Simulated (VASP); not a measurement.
# CsMgBiO3 (R3m) in VASP: further runs, part 2 of 2

VASP 6.6.1.

**3. Single point, PBE**

The input, INCAR:

```
SYSTEM = CsMgBiO3
PREC = Accurate ; ENCUT = 600
EDIFF = 1E-6 ; ISMEAR = 0
SIGMA = 0.01 ; LREAL = .FALSE.
LASPH = .TRUE. ; NELM = 120
ALGO = Normal ; ISIF = 2
LWAVE = .FALSE. ; LCHARG = .FALSE.
GGA = PE ; NBANDS = 35
GGA_COMPAT = .FALSE.
```

The input, KPOINTS:

```
Automatic mesh
0
G
  4 4 4
  0 0 0
```

The input, POSCAR:

```
CsMgBiO3
1.0
    3.2305170000      1.8651400000      3.7970090000
   -3.2305170000      1.8651400000      3.7970090000
    0.0000000000     -3.7302800000      3.7970090000
Cs Mg Bi O
1 1 1 3
Direct
    0.9172820000      0.9172820000      0.9172820000
    0.3021920000      0.3021920000      0.3021920000
    0.5652990000      0.5652990000      0.5652990000
    0.4913920000      0.9822380000      0.4913920000
    0.4913920000      0.4913920000      0.9822380000
    0.9822380000      0.4913920000      0.4913920000
```

Potentials or basis: VASP PAW PBE potentials, release 64 (Cs_sv, Mg_sv, Bi_d, O).

Command:

```bash
> cat potpaw_PBE.64/Cs_sv/POTCAR potpaw_PBE.64/Mg_sv/POTCAR potpaw_PBE.64/Bi_d/POTCAR potpaw_PBE.64/O/POTCAR > POTCAR
> mpirun -np 1 vasp_std > vasp.out
```

OUTCAR:

```text
SYSTEM = CsMgBiO3
   PREC = Accurate
   ENCUT = 600
   EDIFF = 1E-6
   ISMEAR = 0
   LREAL = .FALSE.
   LASPH = .TRUE.
   NELM = 120
   ISIF = 2
   GGA = PE

 ion  position               nearest neighbor table
   1  0.917  0.917  0.917-
   2  0.302  0.302  0.302-   4 1.91   6 1.91   5 1.91   3 3.00
   3  0.565  0.565  0.565-   4 2.10   6 2.10   5 2.10   2 3.00
   4  0.491  0.982  0.491-   2 1.91   3 2.10
   5  0.491  0.491  0.982-   2 1.91   3 2.10
   6  0.982  0.491  0.491-   2 1.91   3 2.10

  LATTYP: Found a trigonal (rhomboedric) cell.
 ALAT       =     5.3228062359
 COS(alpha) =     0.2632963793

  Lattice vectors:

 A1 = (   3.2305170000,   1.8651400000,   3.7970090000)
 A2 = (  -3.2305170000,   1.8651400000,   3.7970090000)
 A3 = (   0.0000000000,  -3.7302800000,   3.7970090000)

Analysis of symmetry for initial positions (statically):
=====================================================================
 Subroutine PRICEL returns:
 Original cell was already a primitive cell.

 Routine SETGRP: Setting up the symmetry group for a
 trigonal (rhombohedral) supercell.

 Subroutine GETGRP returns: Found  6 space group operations
 (whereof  6 operations were pure point group operations)
 out of a pool of 12 trial point group operations.

The static configuration has the point symmetry C_3v.

Analysis of symmetry for dynamics (positions and initial velocities):
=====================================================================
 Subroutine PRICEL returns:
 Original cell was already a primitive cell.

 Routine SETGRP: Setting up the symmetry group for a
 trigonal (rhombohedral) supercell.

 Subroutine GETGRP returns: Found  6 space group operations
 (whereof  6 operations were pure point group operations)
 out of a pool of 12 trial point group operations.

[... 114 lines left out ...]
   IMIX   =      4    mixing-type and parameters
     AMIX     =   0.40;   BMIX     =  1.00
     AMIX_MAG =   1.60;   BMIX_MAG =  1.00
  volume/ion in A,a.u.               =      22.88       154.39
  Fermi-wavevector in a.u.,A,eV,Ry     =   1.184542  2.238460 19.090878  1.403140
  Thomas-Fermi vector in A             =   2.320754
   LORBIT       =      0    0 simple, 1 ext, 2 COOP (PROOUT), +10 PAW based schemes
   GGA     = PE    functional components
   LHFCALC =     F    Hartree Fock is set to
   AEXX    =    0.0000 exact exchange contribution
   IVDW    =     0    specifies the selected vdW correction
   LEPSILON=     F    determine dielectric tensor
   LRPA    =     F    only Hartree local field effects (RPA)
 non-spin polarized calculation
 Gauss-broadening in eV      SIGMA  =   0.01
  energy-cutoff  :      600.00
  volume of cell :      137.27
 maximum number of plane-waves:      4602
 NGX is ok and might be reduce to    48
   NGX = 21   NGY = 21   NGZ = 21

 number of electron      51.9999987 magnetization

 Free energy of the ion-electron system (eV)
  ---------------------------------------------------
  ext. energy  EPLUGINS =         0.00000000
  ---------------------------------------------------
  free energy    TOTEN  =       -30.55629221 eV

  energy without entropy =      -30.55629221  energy(sigma->0) =      -30.55629221

 E-fermi :   1.8159     XC(G=0):  -8.4601

 val. band max:        1.7334264840   @ k =   0.5000   0.5000   0.5000
 cond. band min:       4.2915761180   @ k =   0.5000   0.5000   0.5000
 fundamental gap:      2.5581496340
 Fermi energy:         1.8159125350

 k-point     1 :       0.0000    0.0000    0.0000
  band No.  band energies     occupation
      1     -72.0207      2.00000
      2     -38.9221      2.00000
      3     -38.7306      2.00000
      4     -38.7306      2.00000
      5     -20.5495      2.00000
      6     -20.5495      2.00000
[... 483 lines left out ...]
     34       9.8788      0.00000
     35       9.8835      0.00000

------------------------ aborting loop because EDIFF is reached ----------------------------------------

  FORCE on cell =-STRESS in cart. coord.  units (eV):
  Direction    XX          YY          ZZ          XY          YZ          ZX
  --------------------------------------------------------------------------------------
  -------------------------------------------------------------------------------------
  Total       -0.1176756     -0.1176756      0.7668498      0.0000000      0.0000000      0.0000000
  in kB       -1.3734743     -1.3734745      8.9504431      0.0000000      0.0000000      0.0000000
  external PRESSURE =       2.0678315 kB  Pullay stress =       0.0000000 kB

 VOLUME and BASIS-vectors are now :
 -----------------------------------------------------------------------------
  energy-cutoff  :      600.00
  volume of cell :      137.27
      direct lattice vectors                 reciprocal lattice vectors
     3.230517000  1.865140000  3.797009000     0.154773988  0.089358797  0.087788397
    -3.230517000  1.865140000  3.797009000    -0.154773988  0.089358797  0.087788397
     0.000000000 -3.730280000  3.797009000     0.000000000 -0.178717594  0.087788397

 POSITION                                       TOTAL-FORCE (eV/Angst)
 -----------------------------------------------------------------------------------
      0.00000      0.00000     10.44878         0.000000     -0.000000     -0.048606
      0.00000      0.00000      3.44228         0.000000     -0.000000      0.043926
      0.00000      0.00000      6.43934         0.000000     -0.000000      0.280572
     -1.58569      0.91550      7.46121         0.124049     -0.071620     -0.091964
      0.00000     -1.83099      7.46121         0.000000      0.143240     -0.091964
      1.58569      0.91550      7.46121        -0.124049     -0.071620     -0.091964
 -----------------------------------------------------------------------------------
    total drift:                                0.000000      0.000006      0.001845

  FREE ENERGIE OF THE ION-ELECTRON SYSTEM (eV)
  ---------------------------------------------------
  free  energy   TOTEN  =       -30.5562922087 eV

  energy  without entropy=      -30.5562922087  energy(sigma->0) =      -30.55629221
```

OSZICAR:

```text
N       E                     dE             d eps       ncg     rms          rms(c)
DAV:   1     0.585394607307E+03    0.58539E+03   -0.29452E+04   950   0.168E+03
DAV:   2     0.395231829392E+02   -0.54587E+03   -0.52091E+03  1017   0.448E+02
DAV:   3    -0.334820606293E+02   -0.73005E+02   -0.72237E+02  1243   0.161E+02
DAV:   4    -0.381737323054E+02   -0.46917E+01   -0.46590E+01  1332   0.376E+01
DAV:   5    -0.386889698662E+02   -0.51524E+00   -0.51511E+00  1252   0.672E+00    0.163E+01
DAV:   6    -0.305138189961E+02    0.81752E+01   -0.35108E+01  1303   0.611E+01    0.598E+00
DAV:   7    -0.306509017529E+02   -0.13708E+00   -0.52242E+00  1014   0.112E+01    0.361E+00
DAV:   8    -0.306075223974E+02    0.43379E-01   -0.10449E+00  1214   0.620E+00    0.167E+00
DAV:   9    -0.305494345081E+02    0.58088E-01   -0.27236E-01  1308   0.315E+00    0.273E-01
DAV:  10    -0.305555876527E+02   -0.61531E-02   -0.21041E-02   978   0.894E-01    0.163E-01
DAV:  11    -0.305560898370E+02   -0.50218E-03   -0.42335E-03  1204   0.331E-01    0.530E-02
DAV:  12    -0.305562667007E+02   -0.17686E-03   -0.35815E-04  1075   0.117E-01    0.250E-02
DAV:  13    -0.305562878192E+02   -0.21118E-04   -0.45941E-05  1212   0.420E-02    0.819E-03
DAV:  14    -0.305562923035E+02   -0.44843E-05   -0.12301E-05   891   0.209E-02    0.348E-03
DAV:  15    -0.305562922087E+02    0.94742E-07   -0.10491E-06   852   0.681E-03
   1 F= -.30556292E+02 E0= -.30556292E+02  d E =-.248927E-33
```

stdout:

```text
POSCAR found type information on POSCAR CsMgBiO
 POSCAR found :  4 types and       6 ions
 scaLAPACK will be used
 LDA part: xc-table for (Slater+PW92), standard interpolation
 POSCAR, INCAR and KPOINTS ok, starting setup
 FFT: planning ... GRIDC
 FFT: planning ... GRID_SOFT
 FFT: planning ... GRID
 WAVECAR not read
 entering main loop
```

Wall time 61 s (1 thread of Intel Xeon 6975P-C (Granite Rapids), shared host); peak memory 0.36 GiB.

What came out:

```yaml
Free_energy: -30.5563 eV
Pressure: 0.2 GPa
Largest_force: 0.281 eV/Å
Band_gap_on_the_k_mesh: 2.56 eV, direct
```

Forces on the atoms (eV/Å):
```
Cs   0.000  0.000 -0.049
Mg   0.000  0.000  0.044
Bi   0.000  0.000  0.281
O    0.124 -0.072 -0.092
O    0.000  0.143 -0.092
O   -0.124 -0.072 -0.092
```

Levels at points of the mesh, in eV from the valence-band top:
| k point | band 22 | band 23 | band 24 | band 25 | band 26 | band 27 | band 28 | band 29 | band 30 | band 31 |
| --- | --- | --- | --- | --- | --- | --- | --- | --- | --- | --- |
| (0.00, 0.00, 0.00) | -1.71 | -1.67 | -1.30 | -1.30 | -0.91 | 2.96 | 4.76 | 4.76 | 5.38 | 5.44 |
| (0.50, 0.00, 0.00) | -1.75 | -1.69 | -1.37 | -1.23 | -0.94 | 3.14 | 4.57 | 4.92 | 5.21 | 5.96 |
| (0.50, 0.50, 0.00) | -1.79 | -1.56 | -1.35 | -1.14 | -0.41 | 3.00 | 3.70 | 4.23 | 5.30 | 6.19 |
| (0.50, 0.50, 0.50) | -1.55 | -1.25 | -1.25 | -0.84 | 0.00 | 2.56 | 2.83 | 2.83 | 4.27 | 7.47 |

Caveat: the cutoff is under 1.25 times the usual one of these potentials, so pressure, stress and relaxed cells hold a basis-set (Pulay) error; spin-orbit coupling is left out, which moves the levels of the heavy elements. A k mesh can miss the band edges.

Checking the settings:

A setting needs another look in one of the VASP runs behind these results (CsMgBiO3, PBE, 4×4×4 mesh, Cs_sv Mg_sv Bi_d). ENCUT = 600 eV leaves little margin over the default cutoff (ENMAX) of the Mg_sv potential. An incomplete basis shows most in the stress, where it acts as a false pressure (Pulay stress), and so also in a relaxed cell. The usual choice for stresses is about 1.3 times the largest ENMAX.

So the calculation was run again with this line in the INCAR, and nothing else changed:

```
ENCUT = 650
```

|  | first run | second run |
| --- | --- | --- |
| pressure (GPa) | 0.21 | 0.14 |
| gap on the k mesh (eV) | 2.56 | 2.56 |
| largest force on an atom (eV/Å) | 0.281 | 0.282 |

Here the changes are small in absolute terms, which could only be known by checking.

Both runs used VASP 6.6.1, the later one in a build with local bug fixes that don't change this comparison. The second took 63 s on one core of an Intel Xeon 6975P-C, on a shared host.
